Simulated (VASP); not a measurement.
# Al2Cu (Khatyrkite): Cu into a neighbouring Cu vacancy, part 2 of 2

How hard is this move in Al2Cu (Khatyrkite): Cu into a neighbouring Cu vacancy? Both ends are relaxed first, then a band of images between them. The start is a cell from a database of measured crystal structures.

VASP 6.6.1; PBEsol; plane waves and PAW (Cu, Al).

So far. Step 3 (Relax the start): The run ended after 8 ionic steps, 0.166 eV below its first step, once the forces on the free atoms met EDIFFG = -0.05. Step 4 (Relax the end): The run ended after 8 ionic steps, 0.176 eV below its first step, once the forces on the free atoms met EDIFFG = -0.05.

## 5. Nudged elastic band

Images on a straight line between the ends relax across the path, while springs keep them spaced along it.

File INCAR:

```
SYSTEM = Al16Cu7
PREC = Normal
ENCUT = 300
EDIFF = 1E-05
NELM = 120
ISMEAR = 1
SIGMA = 0.15
LREAL = Auto
ALGO = Fast
GGA = PS
NBANDS = 85
LASPH = .TRUE.
LWAVE = .FALSE.
LCHARG = .FALSE.
IMAGES = 3
SPRING = -5
IBRION = 1
POTIM = 0.3
NSW = 60
EDIFFG = -0.05
ISYM = 0
ISIF = 0
```

File POSCAR:

```
Al16Cu7
1.0
    5.9683186920      0.0000000000      0.0000000000
    0.0000000000      5.9683186920      0.0000000000
    0.0000000000      0.0000000000      9.7463058428
Cu Al
7 16
Direct
    0.0006700802      0.0000893256      0.6248768734
    0.4983500059      0.4995098340      0.3747262050
    0.4997012421      0.4995666866      0.8750222694
    0.9990826946      0.0008098996      0.3714446918
    0.0001247111      0.9995358533      0.8783168445
    0.4995761457      0.4989544342      0.6247571372
    0.5003153293      0.4992758528      0.1248263148
    0.1581881314      0.3324966048      0.0030250381
    0.1581931374      0.3402766054      0.4971165155
    0.6664744224      0.8419318631      0.2465120902
    0.6619756663      0.8394368526      0.7529781142
    0.8418071558      0.3331885850      0.2468360957
    0.8403926022      0.3383847064      0.7530459958
    0.3391661246      0.8408489356      0.4967508933
    0.3322410978      0.8407002317      0.0029139157
    0.3316264356      0.1573591705      0.2466975323
    0.3404304066      0.1577224924      0.7532956080
    0.8388409300      0.6613827001      0.4966482338
    0.8418299356      0.6672991293      0.0033299946
    0.6666562681      0.1570270687      0.0035025041
    0.6607021474      0.1587963909      0.4967439418
    0.1579620426      0.6685196477      0.2459812698
    0.1592158894      0.6597129009      0.7524883080
```

File KPOINTS:

```
Automatic mesh
0
Monkhorst-Pack
3 3 2
0 0 0
```

File 00/POSCAR:

```
Al16Cu7
1.0
    5.9683186920      0.0000000000      0.0000000000
    0.0000000000      5.9683186920      0.0000000000
    0.0000000000      0.0000000000      9.7463058428
Cu Al
7 16
Direct
    0.0006700802      0.0000893256      0.6248768734
    0.4983500059      0.4995098340      0.3747262050
    0.4997012421      0.4995666866      0.8750222694
    0.9990826946      0.0008098996      0.3714446918
    0.0001247111      0.9995358533      0.8783168445
    0.4995761457      0.4989544342      0.6247571372
    0.5003153293      0.4992758528      0.1248263148
    0.1581881314      0.3324966048      0.0030250381
    0.1581931374      0.3402766054      0.4971165155
    0.6664744224      0.8419318631      0.2465120902
    0.6619756663      0.8394368526      0.7529781142
    0.8418071558      0.3331885850      0.2468360957
    0.8403926022      0.3383847064      0.7530459958
    0.3391661246      0.8408489356      0.4967508933
    0.3322410978      0.8407002317      0.0029139157
    0.3316264356      0.1573591705      0.2466975323
    0.3404304066      0.1577224924      0.7532956080
    0.8388409300      0.6613827001      0.4966482338
    0.8418299356      0.6672991293      0.0033299946
    0.6666562681      0.1570270687      0.0035025041
    0.6607021474      0.1587963909      0.4967439418
    0.1579620426      0.6685196477      0.2459812698
    0.1592158894      0.6597129009      0.7524883080
```

File 01/POSCAR:

```
Al16Cu7
1.0
    5.9683186920      0.0000000000      0.0000000000
    0.0000000000      5.9683186920      0.0000000000
    0.0000000000      0.0000000000      9.7463058428
Cu Al
7 16
Direct
    0.0007893048     -0.0001287822      0.6238681435
    0.4988057898      0.4998418994      0.3745619006
    0.4998625706      0.4996532207      0.8747745229
    0.9993144068      0.0009097998      0.3104535345
    0.0004032464      0.9996053201      0.8772073129
    0.4999506817      0.4992078708      0.6245490389
    0.5002422632      0.4995145504      0.1246770318
    0.1585419884      0.3343974597      0.0028037396
    0.1584498601      0.3381167201      0.4968574152
    0.6666774209      0.8422561350      0.2479727170
    0.6622230333      0.8395888961      0.7511431650
    0.8418294421      0.3330963125      0.2483507980
    0.8406044078      0.3383841499      0.7512777492
    0.3378658422      0.8412561854      0.4965268961
    0.3338756372      0.8406529988      0.0027359804
    0.3319889207      0.1576260545      0.2480741297
    0.3404416524      0.1580489446      0.7514811278
    0.8398505376      0.6630495112      0.4962815380
    0.8416486923      0.6657191044      0.0031205913
    0.6653400059      0.1575501382      0.0031683730
    0.6624457062      0.1587122630      0.4965975920
    0.1578462268      0.6686070188      0.2476468009
    0.1594199169      0.6598474564      0.7508108381
```

File 02/POSCAR:

```
Al16Cu7
1.0
    5.9683186920      0.0000000000      0.0000000000
    0.0000000000      5.9683186920      0.0000000000
    0.0000000000      0.0000000000      9.7463058428
Cu Al
7 16
Direct
    0.0009085293     -0.0003468900      0.6228594136
    0.4992615737      0.5001739648      0.3743975963
    0.5000238992      0.4997397548      0.8745267764
    0.9995461191      0.0010097000      0.2494623772
    0.0006817816      0.9996747870      0.8760977813
    0.5003252177      0.4994613074      0.6243409406
    0.5001691971      0.4997532479      0.1245277488
    0.1588958454      0.3362983146      0.0025824411
    0.1587065828      0.3359568348      0.4965983149
    0.6668804194      0.8425804070      0.2494333437
    0.6624704004      0.8397409396      0.7493082157
    0.8418517284      0.3330040400      0.2498655002
    0.8408162133      0.3383835934      0.7495095026
    0.3365655599      0.8416634352      0.4963028989
    0.3355101766      0.8406057659      0.0025580450
    0.3323514059      0.1578929386      0.2494507271
    0.3404528981      0.1583753968      0.7496666477
    0.8408601452      0.6647163222      0.4959148422
    0.8414674490      0.6641390796      0.0029111880
    0.6640237437      0.1580732076      0.0028342420
    0.6641892650      0.1586281351      0.4964512422
    0.1577304111      0.6686943898      0.2493123320
    0.1596239444      0.6599820118      0.7491333682
```

File 03/POSCAR:

```
Al16Cu7
1.0
    5.9683186920      0.0000000000      0.0000000000
    0.0000000000      5.9683186920      0.0000000000
    0.0000000000      0.0000000000      9.7463058428
Cu Al
7 16
Direct
    0.0010277538     -0.0005649979      0.6218506838
    0.4997173576      0.5005060303      0.3742332920
    0.5001852277      0.4998262889      0.8742790300
    0.9997778314      0.0011096003      0.1884712198
    0.0009603168      0.9997442538      0.8749882497
    0.5006997538      0.4997147441      0.6241328423
    0.5000961310      0.4999919454      0.1243784658
    0.1592497025      0.3381991695      0.0023611425
    0.1589633056      0.3337969496      0.4963392146
    0.6670834178      0.8429046790      0.2508939704
    0.6627177674      0.8398929831      0.7474732665
    0.8418740146      0.3329117674      0.2513802025
    0.8410280188      0.3383830368      0.7477412560
    0.3352652775      0.8420706851      0.4960789017
    0.3371447159      0.8405585330      0.0023801097
    0.3327138911      0.1581598226      0.2508273245
    0.3404641438      0.1587018490      0.7478521675
    0.8418697528      0.6663831333      0.4955481463
    0.8412862058      0.6625590548      0.0027017848
    0.6627074815      0.1585962770      0.0025001110
    0.6659328238      0.1585440072      0.4963048923
    0.1576145954      0.6687817608      0.2509778630
    0.1598279718      0.6601165673      0.7474558984
```

File 04/POSCAR:

```
Al16Cu7
1.0
    5.9683186920      0.0000000000      0.0000000000
    0.0000000000      5.9683186920      0.0000000000
    0.0000000000      0.0000000000      9.7463058428
Cu Al
7 16
Direct
    0.0011469784     -0.0007831057      0.6208419539
    0.5001731415      0.5008380957      0.3740689876
    0.5003465562      0.4999128230      0.8740312835
    1.0000095436      0.0012095005      0.1274800625
    0.0012388521      0.9998137206      0.8738787181
    0.5010742898      0.4999681807      0.6239247440
    0.5000230649      0.5002306430      0.1242291828
    0.1596035595      0.3401000244      0.0021398440
    0.1592200283      0.3316370643      0.4960801143
    0.6672864163      0.8432289509      0.2523545972
    0.6629651344      0.8400450266      0.7456383173
    0.8418963009      0.3328194949      0.2528949048
    0.8412398244      0.3383824803      0.7459730094
    0.3339649951      0.8424779349      0.4958549045
    0.3387792553      0.8405113001      0.0022021744
    0.3330763762      0.1584267066      0.2522039219
    0.3404753896      0.1590283012      0.7460376874
    0.8428793604      0.6680499444      0.4951814505
    0.8411049625      0.6609790299      0.0024923815
    0.6613912193      0.1591193465      0.0021659799
    0.6676763826      0.1584598793      0.4961585425
    0.1574987796      0.6688691319      0.2526433941
    0.1600319993      0.6602511228      0.7457784285
```

PAW data sets: Cu and Al (PBE family, release 64).

Run with:

```
$ mpirun -np 3 vasp_std
```

It took 17 min on 3 MPI ranks of Intel Xeon 6975P-C (Granite Rapids), shared host; peak memory 0.6 GiB.

The band used up its steps before its forces met the threshold, so no barrier is taken from it.

## 6. Summary of results

| Property | Result |
| --- | --- |
| result | none |

What this shows: The session ends without its result: «nudged elastic band» used up its steps.

## Converging the band

The elastic band in step 5 stopped after 60 ionic steps without meeting its force threshold of 0.05 eV/Å, because NSW = 60 allowed no more. The sign is a missing line: its log doesn't end with «reached required accuracy». So its path isn't yet the one of least energy.

The new tries, beside the failed run:

| run | outcome | wall time |
| --- | --- | --- |
| first run | not converged after 60 ionic steps | 17 min |
| more ionic steps | converged after 293 ionic steps | 49 min |

The first run was on 3 MPI ranks of Intel Xeon 6975P-C (Granite Rapids), shared host. The rerun used another build of VASP 6.6.1, on 6 MPI ranks of AMD EPYC (Zen 3) in a virtual machine, shared host. The input that worked differs from the first in these lines:

```diff
-NSW = 60
+NSW = 300
+KPAR = 2
```

KPAR shares the k points among the ranks. Started by `mpirun -np 6 vasp_std`, it ends with:

```text
RMM:   3    -0.986728848971E+02   -0.48949E-04   -0.66007E-04  1727   0.130E-01    0.283E-02
RMM:   4    -0.986728724949E+02    0.12402E-04   -0.80002E-05  1306   0.436E-02    0.139E-02
RMM:   5    -0.986728691737E+02    0.33213E-05   -0.18770E-05   997   0.211E-02
 293 F= -.98672869E+02 E0= -.98675759E+02  d E =-.214239E-02
 BRION: g(F)=  0.187E-02 g(S)=  0.000E+00 retain N=  4 mean eig= 5.66
 eig:   7.878  7.878  4.546  2.340
 reached required accuracy - stopping structural energy minimisation
```

The images between the ends now lie at +0.076, +1.050 and +0.173 eV from the start, where the unfinished band had +0.318, +1.050 and +0.317 eV.

[Lines on the potential files, build, host, timing and source positions are cut from VASP's logs without a mark.]

[Logs are printed without paths, hosts, clocks, repeated set-up lines and the standing remarks that a program may print on its own settings, such as how far it seeks lower states.]

[Hosts, paths, dates, database ids (printed as entryN), source tags and the programs' standing remarks are cut or masked in the printed files.]

[Runs that stopped without an error message from VASP are left out.]
